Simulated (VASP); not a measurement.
# GW on PbS, part 2 of 4

Wanted: how far GW moves the Kohn-Sham levels of PbS. The cell has space group Cmcm, a computed entry that need not be the common form of this compound. The start is a computed cell from the Materials Project.

VASP 6.6.1, plane waves and PAW; the level of theory is named at each step.

So far. Step 2 (Relaxation): At LDA, with these data sets, the largest force is down to 0.0068 eV/Å.

### Step 3. Ground state

This step: LDA; plane waves and PAW (Pb_d_GW, S_GW) (VASP 6.6.1).

The orbitals come from a self-consistent LDA run with a tight EDIFF and a narrow smearing. KPOINTS_OPT adds the bands along a path, which shows whether the mesh holds the band edges.

Contents of INCAR:

```
SYSTEM = PbS
PREC = Accurate
ENCUT = 300
EDIFF = 1E-08
NELM = 100
ISMEAR = 0
SIGMA = 0.01
LREAL = .FALSE.
ALGO = Normal
GGA = CA
NBANDS = 28
LORBIT = 11
LWAVE = .TRUE.
LCHARG = .FALSE.
KPAR = 8
```

Contents of POSCAR:

```
PbS
1.0
    2.0799526950     -5.9912968650      0.0000000000
    2.0799526950      5.9912968650      0.0000000000
    0.0000000000      0.0000000000      4.2793209400
Pb S
2 2
Direct
    0.1315939887      0.8684060113      0.2500000000
    0.8684060113      0.1315939887      0.7500000000
    0.3546859704      0.6453140296      0.2500000000
    0.6453140296      0.3546859704      0.7500000000
```

Contents of KPOINTS:

```
Automatic mesh
0
Gamma
4 4 4
0 0 0
```

Contents of KPOINTS_OPT:

```
Line mode
12
Line-mode
Reciprocal
  0.00000000   0.00000000   0.00000000 GAMMA
  0.28013042   0.28013042   0.00000000 X

  0.28013042   0.28013042   0.00000000 X
  0.00000000   0.50000000   0.00000000 S

  0.00000000   0.50000000   0.00000000 S
  0.00000000   0.50000000   0.50000000 R

  0.00000000   0.50000000   0.50000000 R
  0.28013042   0.28013042   0.50000000 A

  0.28013042   0.28013042   0.50000000 A
  0.00000000   0.00000000   0.50000000 Z

  0.00000000   0.00000000   0.50000000 Z
  0.00000000   0.00000000   0.00000000 GAMMA

  0.00000000   0.00000000   0.00000000 GAMMA
 -0.50000000   0.50000000   0.00000000 Y

 -0.50000000   0.50000000   0.00000000 Y
 -0.28013042   0.71986958   0.00000000 X1

 -0.28013042   0.71986958   0.00000000 X1
 -0.28013042   0.71986958   0.50000000 A1

 -0.28013042   0.71986958   0.50000000 A1
 -0.50000000   0.50000000   0.50000000 T

 -0.50000000   0.50000000   0.50000000 T
 -0.50000000   0.50000000   0.00000000 Y

  0.00000000   0.00000000   0.50000000 Z
 -0.50000000   0.50000000   0.50000000 T
```

The projector-augmented-wave data sets are Pb_d_GW and S_GW (LDA family, release 64).

The run is started by

```sh
$ mpirun -np 8 vasp_std
```

The log of the run:

```text
[banner, memory and clock lines left out]
running    8 mpi-ranks, on    1 nodes
 distrk:  each k-point on    1 cores,    8 groups
 distr:  one band on    1 cores,    1 groups

 POSCAR found type information on POSCAR PbS
 POSCAR found :  2 types and       4 ions
 [... a notice as in an earlier step ...]

 LDA part: xc-table for (Slater(with rela. corr.)+CA(PZ))
 , standard interpolation
 POSCAR, INCAR and KPOINTS ok, starting setup
 FFT: planning ... GRIDC
 FFT: planning ... GRID_SOFT
 FFT: planning ... GRID
 WAVECAR not read
 entering main loop
       N       E                     dE             d eps       ncg     rms          rms(c)
DAV:   1     0.333807736850E+03    0.33381E+03   -0.20510E+04  1960   0.156E+03
DAV:   2     0.560017983062E+01   -0.32821E+03   -0.31744E+03  1732   0.515E+02
DAV:   3    -0.199232066268E+02   -0.25523E+02   -0.24988E+02  1928   0.145E+02
DAV:   4    -0.207036590202E+02   -0.78045E+00   -0.77878E+00  2080   0.230E+01
DAV:   5    -0.207281762004E+02   -0.24517E-01   -0.24511E-01  1804   0.318E+00    0.385E+00
DAV:   6    -0.198019072779E+02    0.92627E+00   -0.25079E+00  1952   0.146E+01    0.132E+00
DAV:   7    -0.197865186604E+02    0.15389E-01   -0.26623E-01  1460   0.298E+00    0.781E-01
DAV:   8    -0.197775633562E+02    0.89553E-02   -0.33962E-02  1756   0.264E+00    0.141E-01
DAV:   9    -0.197765453698E+02    0.10180E-02   -0.51455E-03  2084   0.874E-01    0.458E-02
DAV:  10    -0.197765764067E+02   -0.31037E-04   -0.48316E-04  1604   0.212E-01    0.182E-02
DAV:  11    -0.197765808939E+02   -0.44872E-05   -0.51713E-05  2052   0.663E-02    0.647E-03
DAV:  12    -0.197765803168E+02    0.57708E-06   -0.55069E-06  1652   0.129E-02    0.257E-03
DAV:  13    -0.197765803572E+02   -0.40368E-07   -0.84554E-07  2036   0.763E-03    0.495E-04
DAV:  14    -0.197765803556E+02    0.15871E-08   -0.98239E-08  1396   0.231E-03
   1 F= -.19776580E+02 E0= -.19776580E+02  d E =-.262222E-13
 Start KPOINTS_OPT (optional k-point list driver)
k-point batch [1-21\144]
       N       E                     dE             ncg
DAV:   1    -0.109333531332E+05   -0.23829E+05     2004
DAV:   2    -0.173990133783E+05   -0.64657E+04     1760
DAV:   3    -0.178702215279E+05   -0.47121E+03     1944
DAV:   4    -0.178849255367E+05   -0.14704E+02     2016
DAV:   5    -0.178854237415E+05   -0.49820E+00     1904
DAV:   6    -0.178854458077E+05   -0.22066E-01     2064
DAV:   7    -0.178854464489E+05   -0.64126E-03     1984
DAV:   8    -0.178854464657E+05   -0.16758E-04     2104
DAV:   9    -0.178854464663E+05   -0.59726E-06     1952
DAV:  10    -0.178854464663E+05   -0.24909E-07     1304
DAV:  11    -0.178854464663E+05   -0.41437E-08      960
[...]
k-point batch [127-144\144]
       N       E                     dE             ncg
DAV:   1    -0.692376975621E+04   -0.22098E+05     1692
DAV:   2    -0.126339125329E+05   -0.57101E+04     1500
DAV:   3    -0.130666321192E+05   -0.43272E+03     1672
DAV:   4    -0.130803491717E+05   -0.13717E+02     1764
DAV:   5    -0.130807349680E+05   -0.38580E+00     1512
DAV:   6    -0.130807484271E+05   -0.13459E-01     1792
DAV:   7    -0.130807486783E+05   -0.25123E-03     1664
DAV:   8    -0.130807486884E+05   -0.10051E-04     1836
DAV:   9    -0.130807486887E+05   -0.38418E-06     1720
DAV:  10    -0.130807486888E+05   -0.20975E-07     1016
DAV:  11    -0.130807486888E+05   -0.54551E-08      724
 writing wavefunctions
```

Elapsed: 37 s, on 8 MPI ranks of Intel Xeon Platinum 8259CL at 2.50GHz (Skylake/Cascade Lake), shared host; peak memory 1.6 GiB; 4.3 min of CPU time.

From OUTCAR (step 3):

```text
 Found     21 irreducible k-points:

   k-points           NKPTS =     21   k-points in BZ     NKDIM =     21   number of bands    NBANDS=     28

   dimension x,y,z NGX =    36 NGY =   36 NGZ =   24
   dimension x,y,z NGXF=    72 NGYF=   72 NGZF=   48

   ENCUT  =  300.0 eV  22.05 Ry    4.70 a.u.   8.96  8.96  6.04*2*pi/ulx,y,z

   NELECT =      44.0000    total number of electrons

 E-fermi :   2.6314

 k-point     1 :       0.0000    0.0000    0.0000
  band No.  band energies     occupation
    ...
     18      -0.2707      2.00000
     19       0.2905      2.00000
     20       1.0496      2.00000
     21       1.2241      2.00000
     22       2.2183      2.00000
     23       7.3031      0.00000
     24       7.3082      0.00000
     25       7.4643      0.00000
     26       8.2077      0.00000
     27       8.3736      0.00000
    ...

 k-point     2 :       0.2500   -0.0000    0.0000
  band No.  band energies     occupation
    ...
     18       0.2802      2.00000
     19       0.7870      2.00000
     20       1.5120      2.00000
     21       1.8456      2.00000
     22       2.2117      2.00000
     23       4.9734      0.00000
     24       6.2520      0.00000
     25       6.3551      0.00000
     26       6.9421      0.00000
     27       6.9763      0.00000
    ...

  Total       -2.7908674     -2.3158083     -3.0069205      0.0000000      0.0000000      0.0000000
  in kB      -41.9247649    -34.7883666    -45.1703419      0.0000000      0.0000000      0.0000000
  external PRESSURE =     -40.6278245 kB  Pullay stress =       0.0000000 kB

  energy-cutoff  :      300.00
  volume of cell :      106.65
      direct lattice vectors                 reciprocal lattice vectors
     2.079952695 -5.991296865  0.000000000     0.240390083 -0.083454386  0.000000000
     2.079952695  5.991296865  0.000000000     0.240390083  0.083454386  0.000000000
     0.000000000  0.000000000  4.279320940     0.000000000  0.000000000  0.233681936

 POSITION                                       TOTAL-FORCE (eV/Angst)
 -----------------------------------------------------------------------------------
      2.07995      4.41446      1.06983         0.000000     -0.019608     -0.000000
      2.07995     -4.41446      3.20949         0.000000      0.019608     -0.000000
      2.07995      1.74124      1.06983         0.000000      0.040712      0.000000
      2.07995     -1.74124      3.20949         0.000000     -0.040712      0.000000
 -----------------------------------------------------------------------------------
    total drift:                                0.000000     -0.000000     -0.000000

  FREE ENERGIE OF THE ION-ELECTRON SYSTEM (eV)
  ---------------------------------------------------
  free  energy   TOTEN  =       -19.7765803556 eV

  energy  without entropy=      -19.7765803556  energy(sigma->0) =      -19.77658036

 total charge
# of ion       s       p       d       f       tot
--------------------------------------------------
    1        3.458   0.562   9.855   0.021  13.895
    2        3.458   0.562   9.855   0.021  13.895
    3        1.349   2.290   0.017   0.000   3.656
    4        1.349   2.290   0.017   0.000   3.656
--------------------------------------------------
tot          9.614   5.702  19.744   0.042  35.102

[... 3 parts as in an earlier step ...]

[... 7 further parts left out ...]
```

This step gave:

```
free energy (TOTEN)               : -19.78 eV
Fermi energy                      : 2.631 eV
pressure                          : -4.063 GPa
least gap on mesh and path        : 1.015 eV
least direct gap on mesh and path : 1.083 eV
```

The highest empty bands on the path are converged less tightly, to about 0.1 eV. The electronic bands at the labelled points (eV, zero at the valence-band top; v1 is the highest filled band, c1 the lowest empty one):

| point | v4 | v3 | v2 | v1 | c1 | c2 | c3 | c4 |
| --- | --- | --- | --- | --- | --- | --- | --- | --- |
| Γ | -2.46 | -1.71 | -1.53 | -0.54 | 4.55 | 4.55 | 4.71 | 5.45 |
| 0.55 of the way | -1.71 | -1.10 | -0.72 | -0.43 | 1.57 | 3.12 | 3.37 | 3.44 |
| X | -1.41 | -1.27 | -0.75 | -0.29 | 1.46 | 1.69 | 1.94 | 2.55 |
| 0.55 of the way | -1.39 | -1.25 | -0.53 | -0.37 | 1.45 | 1.82 | 2.01 | 2.68 |
| S | -1.40 | -1.22 | -0.44 | -0.43 | 1.59 | 1.70 | 2.08 | 2.86 |
| 0.55 of the way | -2.38 | -2.27 | -1.63 | -1.34 | 2.64 | 3.51 | 3.77 | 4.33 |
| R | -3.19 | -3.19 | -1.50 | -1.50 | 3.30 | 3.30 | 5.10 | 5.10 |
| 0.55 of the way | -3.03 | -3.03 | -1.53 | -1.53 | 3.24 | 3.24 | 5.28 | 5.28 |
| A | -2.85 | -2.85 | -1.53 | -1.53 | 3.10 | 3.10 | 5.55 | 5.55 |
| 0.45 of the way | -2.45 | -2.45 | -2.06 | -2.06 | 3.87 | 3.87 | 4.71 | 4.71 |
| Z | -1.16 | -1.16 | -0.17 | -0.17 | 1.65 | 1.65 | 2.61 | 2.61 |
| 0.55 of the way | -2.09 | -1.40 | -0.92 | -0.83 | 3.44 | 3.47 | 3.56 | 4.50 |
| Γ | -2.46 | -1.71 | -1.53 | -0.54 | 4.55 | 4.55 | 4.71 | 5.45 |
| 0.55 of the way | -2.66 | -1.73 | -1.49 | -0.49 | 2.63 | 4.32 | 4.60 | 4.97 |
| Y | -2.01 | -1.92 | -1.36 | -0.52 | 1.02 | 4.31 | 4.64 | 4.81 |
| 0.55 of the way | -1.84 | -1.55 | -0.77 | -0.75 | 1.17 | 2.93 | 2.93 | 3.86 |
| X1 | -1.41 | -1.27 | -0.75 | -0.29 | 1.46 | 1.69 | 1.94 | 2.55 |
| 0.55 of the way | -2.51 | -1.93 | -1.36 | -1.33 | 1.78 | 3.77 | 4.05 | 4.45 |
| A1 | -2.85 | -2.85 | -1.53 | -1.53 | 3.10 | 3.10 | 5.55 | 5.55 |
| 0.45 of the way | -1.57 | -1.57 | -1.11 | -1.11 | 1.99 | 1.99 | 4.54 | 4.54 |
| T | -1.26 | -1.26 | -0.55 | -0.55 | 1.56 | 1.56 | 3.03 | 3.03 |
| 0.45 of the way | -1.81 | -1.07 | -0.61 | -0.45 | 1.43 | 1.68 | 3.55 | 4.15 |
| Y | -2.01 | -1.92 | -1.36 | -0.52 | 1.02 | 4.31 | 4.64 | 4.81 |
| jump to Z | -1.16 | -1.16 | -0.17 | -0.17 | 1.65 | 1.65 | 2.61 | 2.61 |
| 0.45 of the way | -1.21 | -1.21 | -0.30 | -0.30 | 1.78 | 1.78 | 2.79 | 2.79 |
| T | -1.26 | -1.26 | -0.55 | -0.55 | 1.56 | 1.56 | 3.03 | 3.03 |

Of the projections kept (Pb, S), the largest for each band there, as a share of the weight inside these atoms' spheres; weight between the spheres isn't counted:

| point | v4 | v3 | v2 | v1 | c1 | c2 | c3 | c4 |
| --- | --- | --- | --- | --- | --- | --- | --- | --- |
| Γ | S 0.77 | S 0.83 | S 0.85 | S 0.79 | Pb 0.58 | S 0.55 | Pb 0.72 | Pb 0.63 |
| X | S 0.80 | S 0.94 | S 0.58 | S 0.55 | Pb 0.76 | Pb 0.58 | Pb 0.92 | Pb 0.63 |
| S | S 0.91 | S 0.91 | S 0.64 | S 0.53 | Pb 0.57 | Pb 0.66 | Pb 0.86 | Pb 0.52 |
| R | S 0.69 | S 0.69 | S 0.72 | S 0.72 | Pb 0.66 | Pb 0.66 | S 0.52 | S 0.52 |
| A | S 0.68 | S 0.68 | S 0.71 | S 0.71 | Pb 0.58 | Pb 0.58 | Pb 0.55 | Pb 0.55 |
| Z | S 0.93 | S 0.93 | S 0.63 | S 0.63 | Pb 0.67 | Pb 0.67 | Pb 0.89 | Pb 0.89 |

The cell has a gap of 1.02 eV on mesh and path and a pressure of -4.1 GPa, which holds the misfit of the given cell and coordinates with this functional, and any error of cutoff, mesh and data sets. Spin-orbit coupling is left out, which can shift or reorder these edges.

### Step 4. Empty bands, pseudo set GW light

The next step needs empty bands that the ground-state run didn't converge, so the Hamiltonian is diagonalised exactly for NBANDS bands, in a single step. LOPTICS writes the k-derivatives of the orbitals (WAVEDER), which give the long-wavelength limit of the screening.

Contents of INCAR:

```
SYSTEM = PbS
PREC = Accurate
ENCUT = 300
ISMEAR = 0
SIGMA = 0.01
LREAL = .FALSE.
GGA = CA
NBANDS = 592
ALGO = Exact
NELM = 1
LWAVE = .TRUE.
LCHARG = .FALSE.
LOPTICS = .TRUE.
NEDOS = 1000
CSHIFT = 0.1
```

POSCAR is that of step 3.

KPOINTS is that of step 3.

The run is started by

```sh
$ mpirun -np 8 vasp_std
```

The log of the run:

```text
[banner, memory and clock lines left out]
running    8 mpi-ranks, on    1 nodes
 distrk:  each k-point on    8 cores,    1 groups
 distr:  one band on    1 cores,    8 groups

 POSCAR found type information on POSCAR PbS
 POSCAR found :  2 types and       4 ions
 [... a notice as in an earlier step ...]

 LDA part: xc-table for (Slater(with rela. corr.)+CA(PZ))
 , standard interpolation
 found WAVECAR, reading the header
  number of bands has changed, file:    28 present:   592
  trying to continue reading WAVECAR, but it might fail
 POSCAR, INCAR and KPOINTS ok, starting setup
 FFT: planning ... GRIDC
 FFT: planning ... GRID_SOFT
 FFT: planning ... GRID
 reading WAVECAR
 random initialization beyond band           28
 the WAVECAR file was read successfully
 initial charge from wavefunction
 entering main loop
       N       E                     dE             d eps       ncg     rms          rms(c)
DIA:   1    -0.197765803567E+02   -0.19777E+02    0.00000E+00     0   0.000E+00
   1 F= -.19776580E+02 E0= -.19776580E+02  d E =-.201120E-56
 writing wavefunctions
 optical routines
 imaginary and real dielectric function
 recalculating local potential from charge density
 direction            1
 direction            2
 direction            3
```

Run time: 29 s. Hardware: 8 MPI ranks; peak memory 2.2 GiB.

From OUTCAR (step 4):

```text
 Found     21 irreducible k-points:

   k-points           NKPTS =     21   k-points in BZ     NKDIM =     21   number of bands    NBANDS=    592

   NELECT =      44.0000    total number of electrons

 E-fermi :   2.6942

 k-point     1 :       0.0000    0.0000    0.0000
  band No.  band energies     occupation
    ...
     18      -0.2707      2.00000
     19       0.2905      2.00000
     20       1.0496      2.00000
     21       1.2241      2.00000
     22       2.2183      2.00000
     23       7.3031      0.00000
     24       7.3082      0.00000
     25       7.4643      0.00000
     26       8.2044      0.00000
     27       8.3621      0.00000
    ...

 k-point     3 :       0.5000   -0.0000    0.0000
  band No.  band energies     occupation
    ...
     18       0.6578      2.00000
     19       1.3588      2.00000
     20       1.5314      2.00000
     21       2.3186      2.00000
     22       2.3260      2.00000
     23       4.3500      0.00000
     24       4.4564      0.00000
     25       4.8333      0.00000
     26       5.6157      0.00000
     27       5.7320      0.00000
    ...

  Total       -2.7923273     -2.3171842     -3.0083471      0.0000000      0.0000000      0.0000000
  in kB      -41.9466948    -34.8090360    -45.1917721      0.0000000      0.0000000      0.0000000
  external PRESSURE =     -40.6491676 kB  Pullay stress =       0.0000000 kB

 POSITION                                       TOTAL-FORCE (eV/Angst)
 -----------------------------------------------------------------------------------
      2.07995      4.41446      1.06983         0.000000     -0.019847      0.000000
      2.07995     -4.41446      3.20949         0.000000      0.019847     -0.000000
      2.07995      1.74124      1.06983         0.000000      0.040714     -0.000000
      2.07995     -1.74124      3.20949         0.000000     -0.040714     -0.000000
 -----------------------------------------------------------------------------------
    total drift:                                0.000000     -0.000000     -0.000000

  FREE ENERGIE OF THE ION-ELECTRON SYSTEM (eV)
  ---------------------------------------------------
  free  energy   TOTEN  =       -19.7765803567 eV

  energy  without entropy=      -19.7765803567  energy(sigma->0) =      -19.77658036

 plasma frequency squared (from intraband transitions) (eV^2)
  --------------------------------------------------------------------------------------
       0.000       0.000       0.000
       0.000       0.000       0.000
       0.000       0.000       0.000

[... 12 parts as in an earlier step ...]

[... 1 further part left out ...]
```

The gap is read on the k-mesh alone, so it is an upper bound where the band edges lie off the mesh, and a coarse mesh can show a gap where there is none.

A gap read on the k-mesh alone can miss the band edges.

This step gave:

```yaml
gap_on_the_k_mesh: 1.192 eV
least_direct_gap_on_the_k_mesh: 1.540 eV
```

WAVECAR now holds 592 bands for 44 electrons. Its independent-particle dielectric tensor has xx, yy, zz = 14.7, 12.0, 16.0 on this mesh. It isn't tested for convergence in mesh or bands and lacks local fields, and at a small direct gap a coarse mesh makes it too large, which overscreens the GW step.

[end of part 2 of 4]

[Lines on the potential files, build, host, timing and source positions are cut from VASP's logs without a mark.]

[Logs are printed without paths, hosts, clocks, repeated set-up lines and the standing remarks that a program may print on its own settings, such as how far it seeks lower states.]

[Hosts, paths, dates, database ids (printed as entryN), source tags and the programs' standing remarks are cut or masked in the printed files.]

[Pressures printed for these runs are not shown converged in the cutoff: they can be off by several GPa and have the wrong sign.]

[In band tables of VASP the shares of atoms and orbitals are scaled to a sum of 1 inside the atoms' spheres.]
